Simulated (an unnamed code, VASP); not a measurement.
# Cross-check of SnCl between VASP and the unnamed code, part 3 of 3

Wanted: the spread between two codes on one cell, functional and k mesh. The cell is taken from a series of runs on this material, whose earlier steps may have relaxed, scaled, displaced or heated it; both programs get it as it stands.

VASP 6.6.1 and the unnamed code.

So far: Starting point; the unnamed code: zone-centre phonons, PBEsol; VASP: zone-centre phonons, PBEsol.

## Step 3: VASP: zone-centre phonons, PBEsol (continued)

Level of this step: PBEsol; plane waves and PAW (Cl, Sn_d) (VASP).

Numbers of over 12 decimals in the logs are rounded to 6 here.

Parts of OUTCAR (step 3):

```text
ion  position               nearest neighbor table
   1  1.000  0.000  0.189-   3 2.35
   2  0.333  0.667  0.342-   4 2.35
   3  1.000  0.000  0.256-   1 2.35   4 2.87   4 2.87   4 2.87
   4  0.333  0.667  0.275-   2 2.35   3 2.87   3 2.87   3 2.87

  LATTYP: Found a hexagonal cell.
 ALAT       =     4.8312832055
 C/A-ratio  =     7.2762287208

 Subroutine GETGRP returns: Found 12 space group operations
 (whereof  6 operations were pure point group operations)

The static configuration has the point symmetry C_3v.
 The point group associated with its full space group is D_3d.

 Found     19 irreducible k-points:

   k-points           NKPTS =     19   k-points in BZ     NKDIM =     19   number of bands    NBANDS=     27

   dimension x,y,z NGX =    36 NGY =   36 NGZ =  256
   dimension x,y,z NGXF=    72 NGYF=   72 NGZF=  512

   ENCUT  =  500.0 eV  36.75 Ry    6.06 a.u.   8.81  8.81 64.09*2*pi/ulx,y,z

   NELECT =      42.0000    total number of electrons

 k-points in reciprocal lattice and weights: Automatic mesh
   0.00000000  0.00000000  0.00000000       0.007
   0.08333333 -0.00000000  0.00000000       0.042
   0.16666667  0.00000000  0.00000000       0.042
   0.25000000 -0.00000000  0.00000000       0.042
   0.33333333  0.00000000  0.00000000       0.042
   0.41666667  0.00000000  0.00000000       0.042
   0.50000000 -0.00000000  0.00000000       0.021
   0.08333333  0.08333333  0.00000000       0.042
   0.16666667  0.08333333  0.00000000       0.083
[...]
0.33333333  0.25000000  0.00000000       0.083
   0.33333333  0.33333333  0.00000000       0.014

 dipolmoment           0.000000      0.000000     -0.000000 electrons x Angstroem

 average (electrostatic) potential at core
       1 -99.7604       2 -99.7604       3-111.2827       4-111.2827

  Total       -0.0647103     -0.0647103     -0.1196876     -0.0000000      0.0000000      0.0000000
  in kB       -0.1459015     -0.1459015     -0.2698579     -0.0000000      0.0000000      0.0000000
  external PRESSURE =      -0.1872203 kB  Pullay stress =       0.0000000 kB

  energy-cutoff  :      500.00
  volume of cell :      710.60
      direct lattice vectors                 reciprocal lattice vectors
     4.831283206  0.000000000  0.000000000     0.206984347  0.119502469  0.000000000
    -2.415641603  4.184013989  0.000000000     0.000000000  0.239004937  0.000000000
     0.000000000  0.000000000 35.153521618     0.000000000  0.000000000  0.028446652

 POSITION                                       TOTAL-FORCE (eV/Angst)
 -----------------------------------------------------------------------------------
      4.83128      0.00000      6.65008         0.000000      0.000000      0.014479
      0.00000      2.78934     12.02667        -0.000000      0.000000     -0.014479
      4.83128      0.00000      9.00214        -0.000000     -0.000000     -0.011521
      0.00000      2.78934      9.67461        -0.000000      0.000000      0.011521
 -----------------------------------------------------------------------------------
    total drift:                                0.000001      0.000000      0.000001

 Eigenvectors and eigenvalues of the dynamical matrix
 ----------------------------------------------------

   1 f  =   12.002071 THz    75.411238 2PiTHz  400.346008 cm-1    49.636556 meV
             X         Y         Z           dx          dy          dz
      4.831283  0.000000  6.650076    -0.000000    0.000000    0.676672
      0.000000  2.789343 12.026674     0.000000    0.000000    0.676672
      4.831283  0.000000  9.002136    -0.000000   -0.000000   -0.205219
      0.000000  2.789343  9.674614    -0.000000    0.000000   -0.205219

   2 f  =   10.652525 THz    66.931790 2PiTHz  355.329996 cm-1    44.055285 meV
             X         Y         Z           dx          dy          dz
      4.831283  0.000000  6.650076    -0.000000   -0.000000    0.625874
      0.000000  2.789343 12.026674     0.000000    0.000000   -0.625874
      4.831283  0.000000  9.002136     0.000000    0.000000   -0.329063
      0.000000  2.789343  9.674614    -0.000000   -0.000000    0.329063

   3 f  =    5.414457 THz    34.020038 2PiTHz  180.606850 cm-1    22.392385 meV
             X         Y         Z           dx          dy          dz
      4.831283  0.000000  6.650076     0.076218    0.036566   -0.000000
      0.000000  2.789343 12.026674    -0.076218   -0.036566    0.000000
      4.831283  0.000000  9.002136    -0.632960   -0.303670   -0.000000
      0.000000  2.789343  9.674614     0.632960    0.303670    0.000000

   4 f  =    5.414457 THz    34.020038 2PiTHz  180.606850 cm-1    22.392385 meV
             X         Y         Z           dx          dy          dz
      4.831283  0.000000  6.650076     0.036566   -0.076218   -0.000000
      0.000000  2.789343 12.026674    -0.036566    0.076218    0.000000
      4.831283  0.000000  9.002136    -0.303670    0.632960    0.000000
      0.000000  2.789343  9.674614     0.303670   -0.632960   -0.000000

   5 f  =    3.002343 THz    18.864280 2PiTHz  100.147396 cm-1    12.416689 meV
             X         Y         Z           dx          dy          dz
      4.831283  0.000000  6.650076     0.000000    0.000000    0.329063
      0.000000  2.789343 12.026674    -0.000000   -0.000000   -0.329063
      4.831283  0.000000  9.002136    -0.000000   -0.000000    0.625874
      0.000000  2.789343  9.674614    -0.000000   -0.000000   -0.625874

   6 f  =    1.576664 THz     9.906469 2PiTHz   52.591833 cm-1     6.520553 meV
             X         Y         Z           dx          dy          dz
      4.831283  0.000000  6.650076    -0.632957   -0.303677    0.000000
      0.000000  2.789343 12.026674     0.632957    0.303677   -0.000000
      4.831283  0.000000  9.002136    -0.076217   -0.036567    0.000000
      0.000000  2.789343  9.674614     0.076217    0.036567   -0.000000

   7 f  =    1.576664 THz     9.906469 2PiTHz   52.591833 cm-1     6.520553 meV
             X         Y         Z           dx          dy          dz
      4.831283  0.000000  6.650076     0.303677   -0.632957    0.000000
      0.000000  2.789343 12.026674    -0.303677    0.632957   -0.000000
      4.831283  0.000000  9.002136     0.036567   -0.076217    0.000000
      0.000000  2.789343  9.674614    -0.036567    0.076217   -0.000000

   8 f  =    0.834535 THz     5.243538 2PiTHz   27.837092 cm-1     3.451358 meV
             X         Y         Z           dx          dy          dz
      4.831283  0.000000  6.650076    -0.579809   -0.278160    0.000000
      0.000000  2.789343 12.026674    -0.579809   -0.278160   -0.000000
      4.831283  0.000000  9.002136     0.265093    0.127177   -0.000000
      0.000000  2.789343  9.674614     0.265093    0.127177   -0.000000

   9 f  =    0.834535 THz     5.243538 2PiTHz   27.837092 cm-1     3.451358 meV
             X         Y         Z           dx          dy          dz
      4.831283  0.000000  6.650076    -0.278160    0.579809   -0.000000
      0.000000  2.789343 12.026674    -0.278160    0.579809   -0.000000
      4.831283  0.000000  9.002136     0.127177   -0.265093   -0.000000
      0.000000  2.789343  9.674614     0.127177   -0.265093   -0.000000

  10 f/i=    0.059615 THz     0.374572 2PiTHz    1.988543 cm-1     0.246548 meV
             X         Y         Z           dx          dy          dz
      4.831283  0.000000  6.650076    -0.128761    0.264327    0.000000
      0.000000  2.789343 12.026674    -0.128761    0.264327   -0.000000
      4.831283  0.000000  9.002136    -0.281626    0.578134    0.000000
      0.000000  2.789343  9.674614    -0.281626    0.578134    0.000000

  11 f/i=    0.059615 THz     0.374572 2PiTHz    1.988543 cm-1     0.246548 meV
             X         Y         Z           dx          dy          dz
      4.831283  0.000000  6.650076     0.264327    0.128761   -0.000000
      0.000000  2.789343 12.026674     0.264327    0.128761   -0.000000
      4.831283  0.000000  9.002136     0.578134    0.281626   -0.000000
      0.000000  2.789343  9.674614     0.578134    0.281626   -0.000000

  12 f/i=    2.504057 THz    15.733452 2PiTHz   83.526338 cm-1    10.355941 meV
             X         Y         Z           dx          dy          dz
      4.831283  0.000000  6.650076    -0.000000   -0.000000    0.205219
      0.000000  2.789343 12.026674     0.000000    0.000000    0.205219
      4.831283  0.000000  9.002136     0.000000    0.000000    0.676672
      0.000000  2.789343  9.674614     0.000000    0.000000    0.676672

 ELASTIC MODULI CONTR FROM IONIC RELAXATION (kBar)
 Direction    XX          YY          ZZ          XY          YZ          ZX
 --------------------------------------------------------------------------------
 XX         -24.4699      9.6233     -2.5843     -0.0000      8.1340      0.0000
 YY           9.6233    -24.4699     -2.5843     -0.0000     -8.1340     -0.0000
 ZZ          -2.5843     -2.5843   -340.3712     -0.0000      0.0000      0.0000
 XY          -0.0000     -0.0000     -0.0000    -17.0466     -0.0000     10.6470
 YZ           8.1340     -8.1340      0.0000     -0.0000    -12.2825     -0.0000
 ZX           0.0000     -0.0000      0.0000     10.6470     -0.0000    -19.1402
 --------------------------------------------------------------------------------

 vacuum level on the upper side and lower side of the slab         1.640         1.640
```

Energies printed during the response cycles are not total energies of the cell. The PAW data sets were made with PBE, which is usual practice but a small mismatch for other functionals.

## Step 4: Differences

Known differences besides the potentials themselves: the unnamed code cuts the interaction across the vacuum, VASP repeats the sheet with a dipole correction (LDIPOL); the cutoff is 420 eV in the unnamed code and 500 eV in VASP; the unnamed code makes its cores anew for this functional, VASP keeps those of its PBE data sets. Total energies have different zeros and are not compared.

Both answers:

```csv
quantity,unnamed code,VASP,difference
frequency 1 of the sorted lists (cm⁻¹),0.0,-83.5,+83.5
```

That frequency is where the two lists differ most. Here are all the zone-centre modes by rising frequency (cm⁻¹; imaginary ones negative). Three are rigid translations and should lie at zero:

```csv
program,modes
unnamed code,"0.0, 0.0, 0.0, 30.6, 30.6, 54.6, 54.6, 100.6, 180.8, 180.8, 357.4, 370.1"
VASP,"-83.5, -2.0, -2.0, 27.8, 27.8, 52.6, 52.6, 100.1, 180.6, 180.6, 355.3, 400.3"
```

Not compared: the zone-centre modes one by one (VASP has an acoustic mode far from zero). Where the cell holds vacuum, a pressure given here is an average over it and none of the material.

## Step 5: Outcome

```json
{
  "difference in frequency 1 of the sorted lists (zone-centre phonons, PBEsol)": "84 cm⁻¹"
}
```

What this shows: The difference in frequency 1 of the sorted lists is 84 cm⁻¹ (zone-centre phonons, PBEsol). What causes the difference of the zone-centre phonons, PBEsol pair stays open here. Such differences can come from data sets, numerical settings and the points named under the comparisons, not from the functional's error against experiment.

## Going back: the dipole correction in a response run

The input of VASP's phonon run of SnCl at PBEsol combines linear response (IBRION = 8) with the dipole correction (LDIPOL). VASP doesn't warn of that, but in this version the combination can spoil the modes that move atoms along the normal. The modes show it: a free slab can be moved in any direction at no cost, so three of them must be zero, yet only two lie within 10 cm⁻¹ of zero.

The rerun leaves the dipole correction out. Changes to INCAR:

```diff
-LDIPOL = .TRUE.
-IDIPOL = 3
-DIPOL = 0.5 0.5 0.266
-LVHAR = .TRUE.
-KPAR = 2
+KPAR = 8
```

KPAR shares the k points among the ranks. Before and after:

| run | LDIPOL |
| --- | --- |
| first run | on |
| rerun | off |
| finite displacements | on |

The modes in cm⁻¹, with imaginary ones negative and each column sorted, so that a row need not be the same vibration throughout:

| no. | first run | rerun | finite displacements | unnamed code, unchanged |
| --- | --- | --- | --- | --- |
| 1 | -83.5 | -2.0 | -2.0 | 0.0 |
| 2 | -2.0 | -2.0 | -2.0 | 0.0 |
| 3 | -2.0 | -0.3 | -0.2 | 0.0 |
| 4 | 27.8 | 27.8 | 29.5 | 30.6 |
| 5 | 27.8 | 27.8 | 29.5 | 30.6 |
| 6 | 52.6 | 52.6 | 53.9 | 54.6 |
| 7 | 52.6 | 52.6 | 53.9 | 54.6 |
| 8 | 100.1 | 100.1 | 100.4 | 100.6 |
| 9 | 180.6 | 180.6 | 180.8 | 180.8 |
| 10 | 180.6 | 180.6 | 180.8 | 180.8 |
| 11 | 355.3 | 355.3 | 355.4 | 357.4 |
| 12 | 400.3 | 368.2 | 368.2 | 370.1 |

Finite displacements (IBRION = 6) are an independent check, and do work with the dipole correction. Row by row, the rerun and that check differ by at most 1.7 cm⁻¹. The first run was on 2 MPI ranks of Intel Xeon Platinum 8375C at 2.90GHz (Ice Lake), shared host. The new runs used another build of VASP 6.6.1, on 8 MPI ranks of AMD EPYC (Zen 4) in a virtual machine, shared host.

Row by row, the first run and the rerun differ most at no. 1 (-83.5 against -2.0 cm⁻¹) and no. 12 (400.3 against 368.2 cm⁻¹). Row by row, the rerun and the unnamed code differ by at most 2.8 cm⁻¹. These values supersede the first ones. Other numbers and conclusions above still rest on the first settings, and may be off too.

[Lines on the potential files, build, host, timing and source positions are cut from VASP's logs without a mark.]

[Logs are printed without paths, hosts, clocks, repeated set-up lines and the standing remarks that a program may print on its own settings, such as how far it seeks lower states.]

[Hosts, paths, dates, database ids (printed as entryN), source tags and the programs' standing remarks are cut or masked in the printed files.]

[VASP runs that did not converge can be left out without a line of their own.]
